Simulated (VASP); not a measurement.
# How U changes Sm2SeO2, part 3 of 5

Wanted: how far the results for Sm2SeO2 hang on the Hubbard correction. The start is a cell from a database of measured crystal structures.

VASP 6.6.1, plane waves and PAW; the level of theory is named at each step.

So far, largest spin moment in the PAW sphere (μB): step 2 (series over U, start order fm, U 0, PBEsol) 5.08; step 3 (series over U, start order AFM, U 0, PBEsol) 5.06; step 4 (series over U, start order fm, U 2, PBEsol, DFT+U) 4.98.

### Step 5. Series over U, start order AFM, U 2

This step: PBEsol, DFT+U (Sm f 2 eV), spin-polarised from an antiferromagnetic start; plane waves and PAW (Sm, Se, O) (VASP 6.6.1).

INCAR reads:

```
SYSTEM = Sm2SeO2
PREC = Accurate
ENCUT = 480
EDIFF = 1E-06
NELM = 150
ISMEAR = 0
SIGMA = 0.05
LREAL = .FALSE.
ALGO = Normal
GGA = PS
NBANDS = 36
ISPIN = 2
MAGMOM = 5 -5 0 0 0
LDAU = .TRUE.
LDAUTYPE = 2
LDAUL = 3 -1 -1
LDAUU = 2 0 0
LDAUJ = 0 0 0
LDAUPRINT = 1
LASPH = .TRUE.
LMAXMIX = 6
AMIX = 0.2
BMIX = 1E-04
AMIX_MAG = 0.8
BMIX_MAG = 1E-04
LORBIT = 11
LWAVE = .FALSE.
LCHARG = .FALSE.
KPAR = 2
NEDOS = 1200
```

POSCAR reads:

```
Sm2SeO2
1.0
    3.9160000000      0.0000000000      0.0000000000
   -1.9580000000      3.3913554812      0.0000000000
    0.0000000000      0.0000000000      6.9120000000
Sm Se O
2 1 2
Direct
    0.6666666667      0.3333333333      0.7100000000
    0.3333333333      0.6666666667      0.2900000000
    0.0000000000      0.0000000000      0.0000000000
    0.6666666667      0.3333333333      0.3800000000
    0.3333333333      0.6666666667      0.6200000000
```

KPOINTS reads:

```
Automatic mesh
0
Gamma
5 5 3
0 0 0
```

The projector-augmented-wave data sets are Sm, Se and O (PBE family, release 64).

On the command line:

```bash
$ mpirun -np 2 vasp_std
```

What it wrote:

```text
[... set-up lines as in an earlier step ...]
 entering main loop
       N       E                     dE             d eps       ncg     rms          rms(c)
DAV:   1     0.444677240129E+03    0.44468E+03   -0.17662E+04  2456   0.538E+03
DAV:   2     0.885547581773E+02   -0.35612E+03   -0.31572E+03  2424   0.507E+02
DAV:   3    -0.284668599098E+02   -0.11702E+03   -0.10916E+03  2900   0.278E+02
DAV:   4    -0.425415291792E+02   -0.14075E+02   -0.13821E+02  3100   0.994E+01
[...]
DAV:   8    -0.448279213964E+02    0.46850E+00   -0.48306E+00  2964   0.452E+01    0.459E+01
DAV:   9    -0.468444501026E+02   -0.20165E+01   -0.23909E+00  3024   0.687E+01    0.519E+01
DAV:  10    -0.452736940764E+02    0.15708E+01   -0.27893E+00  2704   0.796E+01    0.175E+01
[... 130 further cycles ...]
DAV: 141    -0.456967175974E+02    0.17752E-01   -0.90765E-03  3440   0.618E+00    0.958E+00
DAV: 142    -0.456547955263E+02    0.41922E-01   -0.16111E-02  3216   0.198E+01    0.976E+00
DAV: 143    -0.456747127030E+02   -0.19917E-01   -0.13080E-02  3280   0.140E+00    0.978E+00
DAV: 144    -0.456835142205E+02   -0.88015E-02   -0.80260E-03  3456   0.704E+00    0.930E+00
[...]
DAV: 148    -0.456691880207E+02    0.88328E-03   -0.14448E-02  3256   0.172E+00    0.823E+00
DAV: 149    -0.456680640599E+02    0.11240E-02   -0.22944E-03  3456   0.107E+00    0.851E+00
DAV: 150    -0.456689540604E+02   -0.89000E-03   -0.11435E-03  3432   0.456E+00
 -----------------------------------------------------------------------------
|                                                                             |
|           W    W    AA    RRRRR   N    N  II  N    N   GGGG   !!!           |
|           W    W   A  A   R    R  NN   N  II  NN   N  G    G  !!!           |
|           W    W  A    A  R    R  N N  N  II  N N  N  G       !!!           |
|           W WW W  AAAAAA  RRRRR   N  N N  II  N  N N  G  GGG   !            |
|           WW  WW  A    A  R   R   N   NN  II  N   NN  G    G                |
|           W    W  A    A  R    R  N    N  II  N    N   GGGG   !!!           |
|                                                                             |
|     The electronic self-consistency was not achieved in the given           |
|     number of steps (NELM). The forces and other quantities evaluated       |
|     might not be reliable so examine the results carefully. If you find     |
|     spurious results, we suggest increasing NELM, if you were close to      |
|     convergence or switching to a different ALGO or adjusting the           |
|     density mixing parameters otherwise.                                    |
|                                                                             |
 -----------------------------------------------------------------------------

   1 F= -.45668954E+02 E0= -.45654080E+02  d E =-.297482E-01  mag=    -0.0000
```

The job ended after 4.9 min (2 MPI ranks of Intel Xeon 6975P-C (Granite Rapids), shared host; peak memory 0.56 GiB).

Parts of OUTCAR (step 5):

```text
atom =   1  type =  1  l = 3

 onsite density matrix

spin component  1

  0.5838  0.0000 -0.0000 -0.4525 -0.0000  0.0000 -0.0000
  0.0000  0.6130 -0.0000 -0.0000 -0.1803 -0.0000  0.0000
 -0.0000 -0.0000  0.9680  0.0000 -0.0000 -0.1803 -0.0000
 -0.4525 -0.0000  0.0000  0.4528 -0.0000 -0.0000 -0.0000
 -0.0000 -0.1803 -0.0000 -0.0000  0.9680 -0.0000 -0.0000
  0.0000 -0.0000 -0.1803 -0.0000 -0.0000  0.6130 -0.0000
 -0.0000  0.0000 -0.0000 -0.0000 -0.0000 -0.0000  0.9801

spin component  2

  0.0074  0.0000 -0.0000  0.0031 -0.0000 -0.0000 -0.0000
  0.0000  0.0141 -0.0000 -0.0000  0.0005 -0.0000 -0.0000
 -0.0000 -0.0000  0.0056 -0.0000 -0.0000  0.0005 -0.0000
  0.0031 -0.0000 -0.0000  0.0209 -0.0000 -0.0000 -0.0000
 -0.0000  0.0005 -0.0000 -0.0000  0.0056 -0.0000  0.0000
 -0.0000 -0.0000  0.0005 -0.0000 -0.0000  0.0141 -0.0000
 -0.0000 -0.0000 -0.0000 -0.0000  0.0000 -0.0000  0.0058

 occupancies and eigenvectors

  o =  0.0055  v =  0.0000  0.0000  0.0000  0.0000  0.0000  0.0000  0.0000 -0.0000  0.0000 -0.9982  0.0000 -0.0007  0.0592 -0.0000      0.0000  0.0000  0.0000  0.0000  0.0000  0.0000  0.0000  0.0000  0.0000  0.0000  0.0000  0.0000  0.0000  0.0000
  o =  0.0055  v =  0.0000  0.0000  0.0000  0.0000  0.0000  0.0000  0.0000 -0.0000  0.0592  0.0007  0.0000 -0.9982 -0.0000  0.0000      0.0000  0.0000  0.0000  0.0000  0.0000  0.0000  0.0000  0.0000  0.0000  0.0000  0.0000  0.0000  0.0000  0.0000
  o =  0.0058  v =  0.0000  0.0000  0.0000  0.0000  0.0000  0.0000  0.0000  0.0000  0.0000  0.0000 -0.0000 -0.0000 -0.0000 -1.0000      0.0000  0.0000  0.0000  0.0000  0.0000  0.0000  0.0000  0.0000  0.0000  0.0000  0.0000  0.0000  0.0000  0.0000
  o =  0.0067  v =  0.0000  0.0000  0.0000  0.0000  0.0000  0.0000  0.0000 -0.9774  0.0000  0.0000  0.2114  0.0000  0.0000 -0.0000      0.0000  0.0000  0.0000  0.0000  0.0000  0.0000  0.0000  0.0000  0.0000  0.0000  0.0000  0.0000  0.0000  0.0000
  o =  0.0141  v =  0.0000  0.0000  0.0000  0.0000  0.0000  0.0000  0.0000 -0.0000 -0.9982 -0.0000 -0.0000 -0.0592 -0.0005  0.0000      0.0000  0.0000  0.0000  0.0000  0.0000  0.0000  0.0000  0.0000  0.0000  0.0000  0.0000  0.0000  0.0000  0.0000
  o =  0.0141  v =  0.0000  0.0000  0.0000  0.0000  0.0000  0.0000  0.0000  0.0000 -0.0005  0.0592  0.0000 -0.0000  0.9982 -0.0000      0.0000  0.0000  0.0000  0.0000  0.0000  0.0000  0.0000  0.0000  0.0000  0.0000  0.0000  0.0000  0.0000  0.0000
  o =  0.0216  v =  0.0000  0.0000  0.0000  0.0000  0.0000  0.0000  0.0000 -0.2114  0.0000  0.0000 -0.9774  0.0000  0.0000  0.0000      0.0000  0.0000  0.0000  0.0000  0.0000  0.0000  0.0000  0.0000  0.0000  0.0000  0.0000  0.0000  0.0000  0.0000
[...]
o =  0.9801  v =  0.0000  0.0000  0.0000  0.0000  0.0000  0.0000  0.0000 -0.0000 -0.0000  0.0000  0.0000  0.0000 -0.0000  1.0000      0.0000  0.0000  0.0000  0.0000  0.0000  0.0000  0.0000  0.0000  0.0000  0.0000  0.0000  0.0000  0.0000  0.0000
  o =  1.0436  v =  0.0000  0.0000  0.0000  0.0000  0.0000  0.0000  0.0000  0.0000  0.0000 -0.9224 -0.0000 -0.0000  0.3863  0.0000      0.0000  0.0000  0.0000  0.0000  0.0000  0.0000  0.0000  0.0000  0.0000  0.0000  0.0000  0.0000  0.0000  0.0000
  o =  1.0436  v =  0.0000  0.0000  0.0000  0.0000  0.0000  0.0000  0.0000  0.0000  0.3863  0.0000 -0.0000 -0.9224 -0.0000  0.0000      0.0000  0.0000  0.0000  0.0000  0.0000  0.0000  0.0000  0.0000  0.0000  0.0000  0.0000  0.0000  0.0000  0.0000

 spin component 1
 k-point     1 :       0.0000    0.0000    0.0000
  band No.  band energies     occupation
    ...
     20       1.4839      1.00000
     21       1.6775      1.00000
     22       2.3819      1.00000
     23       2.3820      1.00000
     24       2.5587      1.00000
     25       3.1624      0.00000
     26       3.1625      0.00000
     27       3.8852      0.00000
     28       5.7387      0.00000
     29       6.7984      0.00000
    ...

 k-point     2 :       0.2000    0.0000    0.0000
  band No.  band energies     occupation
    ...
     20       1.3941      1.00000
     21       1.6727      1.00000
     22       1.6933      1.00000
     23       2.2595      1.00000
     24       2.3445      1.00000
     25       2.9054      0.21692
     26       2.9990      0.00030
     27       3.9392      0.00000
     28       6.1664      0.00000
     29       6.8826      0.00000
    ...

  Total       -1.1699221     -1.1699221     -0.1099877      0.0000000      0.0000000      0.0000000
  in kB      -20.4196269    -20.4196269     -1.9197070      0.0000000      0.0000000      0.0000000
  external PRESSURE =     -14.2529869 kB  Pullay stress =       0.0000000 kB

 POSITION                                       TOTAL-FORCE (eV/Angst)
 -----------------------------------------------------------------------------------
      1.95800      1.13045      4.90752         0.000000      0.000000     -0.089765
     -0.00000      2.26090      2.00448         0.000000     -0.000000      0.089765
      0.00000      0.00000      0.00000        -0.000000      0.000000      0.000000
      1.95800      1.13045      2.62656        -0.000000     -0.000000     -0.462378
     -0.00000      2.26090      4.28544         0.000000      0.000000      0.462378
 -----------------------------------------------------------------------------------
    total drift:                               -0.000000     -0.000000     -0.000000

  FREE ENERGIE OF THE ION-ELECTRON SYSTEM (eV)
  ---------------------------------------------------
  free  energy   TOTEN  =       -45.6689540604 eV

  energy  without entropy=      -45.6392058514  energy(sigma->0) =      -45.65407996

 magnetization (x)
# of ion       s       p       d       f       tot
--------------------------------------------------
    1       -0.012  -0.079   0.055   5.056   5.021
    2        0.012   0.079  -0.055  -5.056  -5.021
    3        0.000   0.000   0.000   0.000   0.000
    4        0.003   0.042   0.000   0.000   0.045
    5       -0.003  -0.042   0.000   0.000  -0.045
--------------------------------------------------
tot          0.000   0.000   0.000  -0.000  -0.000

[... 8 parts as in an earlier step ...]

[... 12 further parts left out ...]
[key lines of the parts left out:]
E-fermi :   2.8778
```

The electronic loop did not meet EDIFF within NELM cycles, so this run is left out of the comparison.

### Step 6. Series over U, start order fm, U 3

This step: PBEsol, DFT+U (Sm f 3 eV), spin-polarised from a ferromagnetic start; plane waves and PAW (Sm, Se, O) (VASP 6.6.1).

Changes to INCAR since step 5:

```diff
@@ -12,3 +12,3 @@
 ISPIN = 2
-MAGMOM = 5 -5 0 0 0
+MAGMOM = 5 5 0 0 0
 LDAU = .TRUE.
@@ -16,3 +16,3 @@
 LDAUL = 3 -1 -1
-LDAUU = 2 0 0
+LDAUU = 3 0 0
 LDAUJ = 0 0 0
```

POSCAR is that of step 5.

KPOINTS is that of step 5.

On the command line:

```bash
$ mpirun -np 2 vasp_std
```

What it wrote:

```text
[... set-up lines as in an earlier step ...]
 entering main loop
       N       E                     dE             d eps       ncg     rms          rms(c)
DAV:   1     0.457472970269E+03    0.45747E+03   -0.17668E+04  2412   0.538E+03
DAV:   2     0.925334418163E+02   -0.36494E+03   -0.31552E+03  2484   0.496E+02
DAV:   3    -0.263787883999E+02   -0.11891E+03   -0.11005E+03  2844   0.280E+02
DAV:   4    -0.405341135801E+02   -0.14155E+02   -0.13944E+02  3096   0.960E+01
[...]
DAV:  68    -0.461213054835E+02    0.10651E-04   -0.79641E-05  3240   0.117E-01    0.294E-01
DAV:  69    -0.461213080582E+02   -0.25747E-05   -0.24363E-05  3232   0.391E-02    0.256E-01
DAV:  70    -0.461213085707E+02   -0.51253E-06   -0.14258E-06  1352   0.271E-02
   1 F= -.46121309E+02 E0= -.46120233E+02  d E =-.215194E-02  mag=    10.0001
```

Run time: 2.2 min. Hardware: 2 MPI ranks; peak memory 0.52 GiB; 4.4 min of CPU time.

OUTCAR, selected parts (step 6):

```text
  Total       -0.4075833     -0.4075833     -0.3098448     -0.0000000      0.0000000      0.0000000
  in kB       -7.1138920     -7.1138920     -5.4079804     -0.0000000      0.0000000      0.0000000
  external PRESSURE =      -6.5452548 kB  Pullay stress =       0.0000000 kB

 POSITION                                       TOTAL-FORCE (eV/Angst)
 -----------------------------------------------------------------------------------
      1.95800      1.13045      4.90752         0.000000      0.000000     -0.044997
     -0.00000      2.26090      2.00448         0.000000      0.000000      0.044997
      0.00000      0.00000      0.00000         0.000000      0.000000      0.000000
      1.95800      1.13045      2.62656         0.000000     -0.000000     -0.422492
     -0.00000      2.26090      4.28544        -0.000000      0.000000      0.422492
 -----------------------------------------------------------------------------------
    total drift:                                0.000000     -0.000000      0.000000

  FREE ENERGIE OF THE ION-ELECTRON SYSTEM (eV)
  ---------------------------------------------------
  free  energy   TOTEN  =       -46.1213085707 eV

  energy  without entropy=      -46.1191566264  energy(sigma->0) =      -46.12023260

 magnetization (x)
# of ion       s       p       d       f       tot
--------------------------------------------------
    1       -0.013  -0.079   0.055   4.995   4.958
    2       -0.013  -0.079   0.055   4.995   4.958
    3       -0.004  -0.080   0.001   0.000  -0.083
    4       -0.004  -0.059   0.000   0.000  -0.063
    5       -0.004  -0.059   0.000   0.000  -0.063
--------------------------------------------------
tot         -0.036  -0.357   0.111   9.989   9.707

[... 2 parts as in an earlier step ...]

[... 1 further part left out ...]
[key lines of the parts left out:]
E-fermi :   3.2481
```

The density of states is cut at 3.6 eV, since the bands computed begin to run out above.

Energy at zero smearing: -46.12023 eV.

### Mending the failed run

The single point in step 5 didn't reach self-consistency in the 150 steps that NELM allowed. Late in its longest cycle it stood at:

```text
DAV: 148    -0.456691880207E+02    0.88328E-03   -0.14448E-02  3256   0.172E+00    0.823E+00
DAV: 149    -0.456680640599E+02    0.11240E-02   -0.22944E-03  3456   0.107E+00    0.851E+00
DAV: 150    -0.456689540604E+02   -0.89000E-03   -0.11435E-03  3432   0.456E+00
```

VASP says so:

```text
 -----------------------------------------------------------------------------
|                                                                             |
|           W    W    AA    RRRRR   N    N  II  N    N   GGGG   !!!           |
|           W    W   A  A   R    R  NN   N  II  NN   N  G    G  !!!           |
|           W    W  A    A  R    R  N N  N  II  N N  N  G       !!!           |
|           W WW W  AAAAAA  RRRRR   N  N N  II  N  N N  G  GGG   !            |
|           WW  WW  A    A  R   R   N   NN  II  N   NN  G    G                |
|           W    W  A    A  R    R  N    N  II  N    N   GGGG   !!!           |
|                                                                             |
|     The electronic self-consistency was not achieved in the given           |
|     number of steps (NELM). The forces and other quantities evaluated       |
|     might not be reliable so examine the results carefully. If you find     |
|     spurious results, we suggest increasing NELM, if you were close to      |
|     convergence or switching to a different ALGO or adjusting the           |
|     density mixing parameters otherwise.                                    |
|                                                                             |
 -----------------------------------------------------------------------------
```

The first run and the new tries:

| run | outcome | wall time |
| --- | --- | --- |
| first run | not converged after 150 cycles | 4.9 min |
| the same settings | not converged after 150 cycles | 5 min |
| more electronic steps | converged after 297 cycles | 8.6 min |

The first run was on 2 MPI ranks of Intel Xeon 6975P-C (Granite Rapids), shared host. The new runs used another build of VASP 6.6.1, on 4 MPI ranks of AMD EPYC (Zen 3) in a virtual machine, shared host. The input that worked differs from the first in these lines:

```diff
-NELM = 150
+NELM = 400
-KPAR = 2
+KPAR = 4
```

KPAR shares the k points among the ranks. Started by `mpirun -np 4 vasp_std`, it ends with:

```text
DAV: 295    -0.457000986737E+02   -0.12653E-05   -0.76280E-07  1464   0.123E-01    0.516E-02
DAV: 296    -0.457000998296E+02   -0.11559E-05   -0.41934E-06  2336   0.769E-02    0.492E-02
DAV: 297    -0.457001001666E+02   -0.33694E-06   -0.44987E-07  1220   0.865E-02
   1 F= -.45700100E+02 E0= -.45685107E+02  d E =-.299855E-01  mag=    -0.0000
```

Among its results: energy -45.6851 eV; no gap; pressure -0.16 GPa. It met EDIFF with the density's residual, rms(c), still at 0.0049, so the density is only roughly settled. The atoms that started with a large moment end with +5.06 and -5.06 μB. A cycle that is hard to converge can have several self-consistent states close together, and this doesn't show that it found the lowest.

(Continued in part 4 of 5.)

[Lines on the potential files, build, host, timing and source positions are cut from VASP's logs without a mark.]

[Logs are printed without paths, hosts, clocks, repeated set-up lines and the standing remarks that a program may print on its own settings, such as how far it seeks lower states.]

[Hosts, paths, dates, database ids (printed as entryN), source tags and the programs' standing remarks are cut or masked in the printed files.]

[In band tables of VASP the shares of atoms and orbitals are scaled to a sum of 1 inside the atoms' spheres.]

[Runs that stopped without an error message from VASP are left out.]
